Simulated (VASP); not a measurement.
# Sn (Fd-3m) in VASP: a series of runs

Runs on Sn. Level: PBE. Tasks: single point.

All numbers are computed with VASP 6.6.1; they aren't measurements. Logs are shortened: lines on timing, memory, paths and dates and some standing lists are left out, and cuts for length are marked.

## (1) The crystal as given

Symmetry: Fd-3m, No. 227, cubic system. Conventional cell: a = 6.467 Å, b = 6.467 Å, c = 6.467 Å, α = 90.00°, β = 90.00°, γ = 90.00°. Sn (site symmetry -43m) is surrounded by 4 Sn at 2.80 Å.

This isn't the form of Sn at room conditions, which is tetragonal (white tin).

## (2) Single point, PBE

Input file INCAR:

```
SYSTEM = Sn
PREC = Accurate
ENCUT = 520
EDIFF = 1E-7
ISMEAR = 0
SIGMA = 0.02
LREAL = .False.
LASPH = .True.
NELM = 80
ALGO = Normal
ISIF = 2
LWAVE = .False.
LCHARG = .False.
GGA = PE
```

Input file KPOINTS:

```
regular mesh
0
Gamma
  10 10 10
  0 0 0
```

Input file POSCAR:

```
Sn
1.0
    0.0000000000      3.2333428000      3.2333428000
    3.2333428000      0.0000000000      3.2333428000
    3.2333428000      3.2333428000      0.0000000000
Sn
2
Direct
    0.0000000000      0.0000000000      0.0000000000
    0.2500000000      0.2500000000      0.2500000000
```

Potentials or basis: VASP PAW PBE potentials, release 64 (Sn_d).

The run is started by

```
$ cat potpaw_PBE.64/Sn_d/POTCAR > POTCAR
$ mpirun -np 1 vasp_std > vasp.out
```

OUTCAR:

```text
SYSTEM = Sn
   PREC = Accurate
   ENCUT = 520
   EDIFF = 1E-7
   ISMEAR = 0
   LREAL = .False.
   LASPH = .True.
   NELM = 80
   ISIF = 2
   GGA = PE

 ion  position               nearest neighbor table
   1  0.000  0.000  0.000-   2 2.80   2 2.80   2 2.80   2 2.80
   2  0.250  0.250  0.250-   1 2.80   1 2.80   1 2.80   1 2.80

  LATTYP: Found a face centered cubic cell.
 ALAT       =     6.4666856000

  Lattice vectors:

 A1 = (   0.0000000000,   3.2333428000,   3.2333428000)
 A2 = (   3.2333428000,   0.0000000000,   3.2333428000)
 A3 = (   3.2333428000,   3.2333428000,   0.0000000000)

Analysis of symmetry for initial positions (statically):
=====================================================================
 Subroutine PRICEL returns:
 Original cell was already a primitive cell.

 Routine SETGRP: Setting up the symmetry group for a
 face centered cubic supercell.

 Subroutine GETGRP returns: Found 48 space group operations
 (whereof 24 operations were pure point group operations)
 out of a pool of 48 trial point group operations.

The static configuration has the point symmetry T_d .
 The point group associated with its full space group is O_h .

Analysis of symmetry for dynamics (positions and initial velocities):
=====================================================================
 Subroutine PRICEL returns:
 Original cell was already a primitive cell.

 Routine SETGRP: Setting up the symmetry group for a
 face centered cubic supercell.

 Subroutine GETGRP returns: Found 48 space group operations
 (whereof 24 operations were pure point group operations)
 out of a pool of 48 trial point group operations.

The dynamic configuration has the point symmetry T_d .
 The point group associated with its full space group is O_h .

 Subroutine INISYM returns: Found 48 space group operations
 (whereof 24 operations are pure point group operations),
 and found     1 'primitive' translations

----------------------------------------------------------------------------------------

                                     Primitive cell

  volume of cell :      67.6060

  direct lattice vectors                    reciprocal lattice vectors
     0.000000000  3.233342800  3.233342800    -0.154638723  0.154638723  0.154638723
     3.233342800  0.000000000  3.233342800     0.154638723 -0.154638723  0.154638723
     3.233342800  3.233342800  0.000000000     0.154638723  0.154638723 -0.154638723

  length of vectors
     4.572637240  4.572637240  4.572637240     0.267842124  0.267842124  0.267842124

[... 81 lines left out ...]
   LREAL  =      F    real-space projection
   EDIFFG = 0.1E-05   stopping-criterion for IOM
   NSW    =      0    number of steps for IOM
   IBRION =     -1    ionic relax: 0-MD 1-quasi-New 2-CG
   NFREE  =      0    steps in history (QN), initial steepest desc. (CG)
   ISIF   =      2    stress and relaxation
   ISYM   =      2    0-nonsym 1-usesym 2-fastsym
   POTIM  = 0.5000    time-step for ionic-motion
   TEBEG  =    0.0;   TEEND  =   0.0 temperature during run
   PSTRESS=    0.0 pullay stress
   NELECT =      28.0000    total number of electrons
   NUPDOWN=      -1.0000    fix difference up-down
   EMIN   =  10.00;   EMAX   =-10.00  energy-range for DOS
   EFERMI =   0.00;   METHOD = LEGACY
   ISMEAR =     0;   SIGMA  =   0.02  broadening in eV -4-tet -1-fermi 0-gaus
   EFERMI_NEDOS =   21; number of points for ismear=-14 and -15
   IALGO  =     38    algorithm
   IMIX   =      4    mixing-type and parameters
     AMIX     =   0.40;   BMIX     =  1.00
     AMIX_MAG =   1.60;   BMIX_MAG =  1.00
  volume/ion in A,a.u.               =      33.80       228.11
  Fermi-wavevector in a.u.,A,eV,Ry     =   1.220298  2.306028 20.260793  1.489126
  Thomas-Fermi vector in A             =   2.355520
   LORBIT       =      0    0 simple, 1 ext, 2 COOP (PROOUT), +10 PAW based schemes
   GGA     = PE    functional components
   LHFCALC =     F    Hartree Fock is set to
   AEXX    =    0.0000 exact exchange contribution
   IVDW    =     0    specifies the selected vdW correction
   LEPSILON=     F    determine dielectric tensor
   LRPA    =     F    only Hartree local field effects (RPA)
 non-spin polarized calculation
 Gauss-broadening in eV      SIGMA  =   0.02
  energy-cutoff  :      520.00
  volume of cell :       67.61
 maximum number of plane-waves:      1849
 NGX is ok and might be reduce to    36
   NGX = 17   NGY = 17   NGZ = 17

 number of electron      28.0000008 magnetization

 Free energy of the ion-electron system (eV)
  ---------------------------------------------------
  ext. energy  EPLUGINS =         0.00000000
  ---------------------------------------------------
  free energy    TOTEN  =        -7.62481140 eV

  energy without entropy =       -7.62476626  energy(sigma->0) =       -7.62478883

 E-fermi :   5.7698     XC(G=0):  -8.9216

 val. band max:        5.6429057347   @ k =   0.1000   0.0000   0.0000
 cond. band min:       5.7698249409   @ k =   0.5000   0.0000   0.0000
 fundamental gap:      0.1269192062
 Fermi energy:         5.7698246344

 k-point     1 :       0.0000    0.0000    0.0000
  band No.  band energies     occupation
      1     -15.9505      2.00000
      2     -15.9505      2.00000
      3     -15.9505      2.00000
      4     -15.8894      2.00000
      5     -15.8894      2.00000
      6     -15.5716      2.00000
[... 481 lines left out ...]
      5     -15.7645      2.00000
      6     -15.7349      2.00000
[... 10 lines left out ...]
     17      11.2589      0.00000
     18      11.7379      0.00000

 [... further k-points ...]

------------------------ aborting loop because EDIFF is reached ----------------------------------------

  FORCE on cell =-STRESS in cart. coord.  units (eV):
  Direction    XX          YY          ZZ          XY          YZ          ZX
  --------------------------------------------------------------------------------------
  -------------------------------------------------------------------------------------
  Total        1.5692777      1.5692777      1.5692777      0.0000000     -0.0000000     -0.0000000
  in kB       37.1899098     37.1899098     37.1899098      0.0000000     -0.0000000     -0.0000000
  external PRESSURE =      37.1899098 kB  Pullay stress =       0.0000000 kB

 VOLUME and BASIS-vectors are now :
 -----------------------------------------------------------------------------
  energy-cutoff  :      520.00
  volume of cell :       67.61
      direct lattice vectors                 reciprocal lattice vectors
     0.000000000  3.233342800  3.233342800    -0.154638723  0.154638723  0.154638723
     3.233342800  0.000000000  3.233342800     0.154638723 -0.154638723  0.154638723
     3.233342800  3.233342800  0.000000000     0.154638723  0.154638723 -0.154638723

 POSITION                                       TOTAL-FORCE (eV/Angst)
 -----------------------------------------------------------------------------------
      0.00000      0.00000      0.00000         0.000000      0.000000      0.000000
      1.61667      1.61667      1.61667        -0.000000     -0.000000     -0.000000
 -----------------------------------------------------------------------------------
    total drift:                                0.000000      0.000000      0.000000

  FREE ENERGIE OF THE ION-ELECTRON SYSTEM (eV)
  ---------------------------------------------------
  free  energy   TOTEN  =        -7.6248113958 eV

  energy  without entropy=       -7.6247662561  energy(sigma->0) =       -7.62478883
```

It took 37 s on 1 thread of Intel Xeon Platinum 8488C (Sapphire Rapids), shared host; peak memory 0.22 GiB.

What came out:

- Free energy: -7.6248 eV
- Pressure: 3.7 GPa
- Band gap on the k mesh: none (metal or under the smearing width)

## (3) Single point, PBE

INCAR is that of step 2.

Input file KPOINTS:

```
regular mesh
0
Gamma
  12 12 12
  0 0 0
```

POSCAR is that of step 2.

Potentials or basis: VASP PAW PBE potentials, release 64 (Sn_d).

The run is started by

```
$ cat potpaw_PBE.64/Sn_d/POTCAR > POTCAR
$ mpirun -np 1 vasp_std > vasp.out
```

OUTCAR:

```text
SYSTEM = Sn
   PREC = Accurate
   ENCUT = 520
   EDIFF = 1E-7
   ISMEAR = 0
   LREAL = .False.
   LASPH = .True.
   NELM = 80
   ISIF = 2
   GGA = PE

 ion  position               nearest neighbor table
   1  0.000  0.000  0.000-   2 2.80   2 2.80   2 2.80   2 2.80
   2  0.250  0.250  0.250-   1 2.80   1 2.80   1 2.80   1 2.80

  LATTYP: Found a face centered cubic cell.
 ALAT       =     6.4666856000

  Lattice vectors:

 A1 = (   0.0000000000,   3.2333428000,   3.2333428000)
 A2 = (   3.2333428000,   0.0000000000,   3.2333428000)
 A3 = (   3.2333428000,   3.2333428000,   0.0000000000)

Analysis of symmetry for initial positions (statically):
=====================================================================
 Subroutine PRICEL returns:
 Original cell was already a primitive cell.

 Routine SETGRP: Setting up the symmetry group for a
 face centered cubic supercell.

 Subroutine GETGRP returns: Found 48 space group operations
 (whereof 24 operations were pure point group operations)
 out of a pool of 48 trial point group operations.

The static configuration has the point symmetry T_d .
 The point group associated with its full space group is O_h .

Analysis of symmetry for dynamics (positions and initial velocities):
=====================================================================
 Subroutine PRICEL returns:
 Original cell was already a primitive cell.

 Routine SETGRP: Setting up the symmetry group for a
 face centered cubic supercell.

 Subroutine GETGRP returns: Found 48 space group operations
 (whereof 24 operations were pure point group operations)
 out of a pool of 48 trial point group operations.

The dynamic configuration has the point symmetry T_d .
 The point group associated with its full space group is O_h .

 Subroutine INISYM returns: Found 48 space group operations
 (whereof 24 operations are pure point group operations),
 and found     1 'primitive' translations

----------------------------------------------------------------------------------------

                                     Primitive cell

  volume of cell :      67.6060

  direct lattice vectors                    reciprocal lattice vectors
     0.000000000  3.233342800  3.233342800    -0.154638723  0.154638723  0.154638723
     3.233342800  0.000000000  3.233342800     0.154638723 -0.154638723  0.154638723
     3.233342800  3.233342800  0.000000000     0.154638723  0.154638723 -0.154638723

  length of vectors
     4.572637240  4.572637240  4.572637240     0.267842124  0.267842124  0.267842124

  position of ions in fractional coordinates (direct lattice)
     0.000000000  0.000000000  0.000000000
     0.250000000  0.250000000  0.250000000

  ion indices of the primitive-cell ions
   primitive index   ion index
                 1           1
                 2           2

----------------------------------------------------------------------------------------

 KPOINTS: regular mesh

Automatic generation of k-mesh.
 Grid dimensions read from file:
 generate k-points for:   12   12   12

 Generating k-lattice:

  Cartesian coordinates                     Fractional coordinates (reciprocal lattice)
    -0.012886560  0.012886560  0.012886560     0.083333333  0.000000000  0.000000000
     0.012886560 -0.012886560  0.012886560     0.000000000  0.083333333  0.000000000
     0.012886560  0.012886560 -0.012886560     0.000000000  0.000000000  0.083333333

  Length of vectors
     0.022320177  0.022320177  0.022320177

  Shift w.r.t. Gamma in fractional coordinates (k-lattice)
     0.000000000  0.000000000  0.000000000

 Subroutine IBZKPT returns following result:
 ===========================================

 Found     72 irreducible k-points:

 Following reciprocal coordinates:
            Coordinates               Weight
  0.000000  0.000000  0.000000      1.000000
  0.083333  0.000000  0.000000      8.000000
  0.166667  0.000000  0.000000      8.000000
  0.250000  0.000000  0.000000      8.000000
  0.333333  0.000000  0.000000      8.000000
  0.416667  0.000000  0.000000      8.000000
[... 16 lines left out ...]
  0.500000  0.166667  0.000000     24.000000
 -0.416667  0.166667  0.000000     24.000000
 [... further k-points ...]
   k-points           NKPTS =     72   k-points in BZ     NKDIM =     72   number of bands    NBANDS=     18
   number of dos      NEDOS =    301   number of ions     NIONS =      2
   total plane-waves  NPLWV =  46656
   dimension x,y,z NGX =    36 NGY =   36 NGZ =   36
   dimension x,y,z NGXF=    72 NGYF=   72 NGZF=   72
   ions per type =               2
   NGX,Y,Z   is equivalent  to a cutoff of  13.09, 13.09, 13.09 a.u.
   NGXF,Y,Z  is equivalent  to a cutoff of  26.18, 26.18, 26.18 a.u.
 SYSTEM =  Sn
   PREC   = accura    normal or accurate (medium, high low for compatibility)
   ISTART =      0    job   : 0-new  1-cont  2-samecut
   ICHARG =      2    charge: 1-file 2-atom 10-const
   ISPIN  =      1    spin polarized calculation?
   LNONCOLLINEAR =      F non collinear calculations
   LSORBIT =      F    spin-orbit coupling
   LASPH  =      T    aspherical Exc in radial PAW
   ENCUT  =  520.0 eV  38.22 Ry    6.18 a.u.   8.50  8.50  8.50*2*pi/ulx,y,z
   NELM   =     80;   NELMIN=  2; NELMDL= -5     # of ELM steps
   EDIFF  = 0.1E-06   stopping-criterion for ELM
   LREAL  =      F    real-space projection
   EDIFFG = 0.1E-05   stopping-criterion for IOM
   NSW    =      0    number of steps for IOM
   IBRION =     -1    ionic relax: 0-MD 1-quasi-New 2-CG
   NFREE  =      0    steps in history (QN), initial steepest desc. (CG)
   ISIF   =      2    stress and relaxation
   ISYM   =      2    0-nonsym 1-usesym 2-fastsym
   POTIM  = 0.5000    time-step for ionic-motion
   TEBEG  =    0.0;   TEEND  =   0.0 temperature during run
   PSTRESS=    0.0 pullay stress
   NELECT =      28.0000    total number of electrons
   NUPDOWN=      -1.0000    fix difference up-down
   EMIN   =  10.00;   EMAX   =-10.00  energy-range for DOS
   EFERMI =   0.00;   METHOD = LEGACY
   ISMEAR =     0;   SIGMA  =   0.02  broadening in eV -4-tet -1-fermi 0-gaus
   EFERMI_NEDOS =   21; number of points for ismear=-14 and -15
   IALGO  =     38    algorithm
   IMIX   =      4    mixing-type and parameters
     AMIX     =   0.40;   BMIX     =  1.00
     AMIX_MAG =   1.60;   BMIX_MAG =  1.00
  volume/ion in A,a.u.               =      33.80       228.11
  Fermi-wavevector in a.u.,A,eV,Ry     =   1.220298  2.306028 20.260793  1.489126
  Thomas-Fermi vector in A             =   2.355520
   LORBIT       =      0    0 simple, 1 ext, 2 COOP (PROOUT), +10 PAW based schemes
   GGA     = PE    functional components
   LHFCALC =     F    Hartree Fock is set to
   AEXX    =    0.0000 exact exchange contribution
   IVDW    =     0    specifies the selected vdW correction
   LEPSILON=     F    determine dielectric tensor
   LRPA    =     F    only Hartree local field effects (RPA)
 non-spin polarized calculation
 Gauss-broadening in eV      SIGMA  =   0.02
  energy-cutoff  :      520.00
  volume of cell :       67.61
 maximum number of plane-waves:      1853
 NGX is ok and might be reduce to    36
   NGX = 17   NGY = 17   NGZ = 17

 number of electron      28.0000008 magnetization

 Free energy of the ion-electron system (eV)
  ---------------------------------------------------
  ext. energy  EPLUGINS =         0.00000000
  ---------------------------------------------------
  free energy    TOTEN  =        -7.62671915 eV

  energy without entropy =       -7.62669261  energy(sigma->0) =       -7.62670588

 E-fermi :   5.7695     XC(G=0):  -8.9218

 val. band max:        5.6972675562   @ k =   0.0833   0.0000   0.0000
 cond. band min:       5.7695558615   @ k =   0.5000   0.0000   0.0000
 fundamental gap:      0.0722883052
 Fermi energy:         5.7694882222

 k-point     1 :       0.0000    0.0000    0.0000
  band No.  band energies     occupation
      1     -15.9509      2.00000
      2     -15.9509      2.00000
      3     -15.9509      2.00000
      4     -15.8898      2.00000
      5     -15.8898      2.00000
      6     -15.5721      2.00000
[... 10 lines left out ...]
     17       7.9167      0.00000
     18       7.9167      0.00000
[... 463 lines left out ...]
 k-point    24 :      -0.4167    0.1667    0.0000
  band No.  band energies     occupation
      1     -16.0123      2.00000
      2     -15.9965      2.00000
      3     -15.8895      2.00000
      4     -15.8099      2.00000
      5     -15.7998      2.00000
      6     -15.6645      2.00000
[... 10 lines left out ...]
     17       9.7413      0.00000
     18      11.8439      0.00000

 [... further k-points ...]

------------------------ aborting loop because EDIFF is reached ----------------------------------------

  FORCE on cell =-STRESS in cart. coord.  units (eV):
  Direction    XX          YY          ZZ          XY          YZ          ZX
  --------------------------------------------------------------------------------------
  -------------------------------------------------------------------------------------
  Total        1.5674914      1.5674914      1.5674914      0.0000000      0.0000000      0.0000000
  in kB       37.1475777     37.1475777     37.1475777      0.0000000      0.0000000      0.0000000
  external PRESSURE =      37.1475777 kB  Pullay stress =       0.0000000 kB

 VOLUME and BASIS-vectors are now :
 -----------------------------------------------------------------------------
  energy-cutoff  :      520.00
  volume of cell :       67.61
      direct lattice vectors                 reciprocal lattice vectors
     0.000000000  3.233342800  3.233342800    -0.154638723  0.154638723  0.154638723
     3.233342800  0.000000000  3.233342800     0.154638723 -0.154638723  0.154638723
     3.233342800  3.233342800  0.000000000     0.154638723  0.154638723 -0.154638723

 POSITION                                       TOTAL-FORCE (eV/Angst)
 -----------------------------------------------------------------------------------
      0.00000      0.00000      0.00000        -0.000000      0.000000      0.000000
      1.61667      1.61667      1.61667         0.000000     -0.000000     -0.000000
 -----------------------------------------------------------------------------------
    total drift:                                0.000000      0.000000      0.000000

  FREE ENERGIE OF THE ION-ELECTRON SYSTEM (eV)
  ---------------------------------------------------
  free  energy   TOTEN  =        -7.6267191539 eV

  energy  without entropy=       -7.6266926116  energy(sigma->0) =       -7.62670588
```

stdout:

```text
POSCAR found type information on POSCAR Sn
 POSCAR found :  1 types and       2 ions
 scaLAPACK will be used
 LDA part: xc-table for (Slater+PW92), standard interpolation
 POSCAR, INCAR and KPOINTS ok, starting setup
 FFT: planning ... GRIDC
 FFT: planning ... GRID_SOFT
 FFT: planning ... GRID
 WAVECAR not read
 entering main loop
```

Wall time 52 s (1 thread of Intel Xeon Platinum 8488C (Sapphire Rapids), shared host); peak memory 0.24 GiB.

Results:

- Free energy: -7.6267 eV
- Pressure: 3.7 GPa
- Band gap on the k mesh: none (metal or under the smearing width)

[end of part 1 of 2]

The «fundamental gap» in VASP's log is the distance between the sampled levels on either side of the Fermi energy, which even a metal has on a finite mesh.
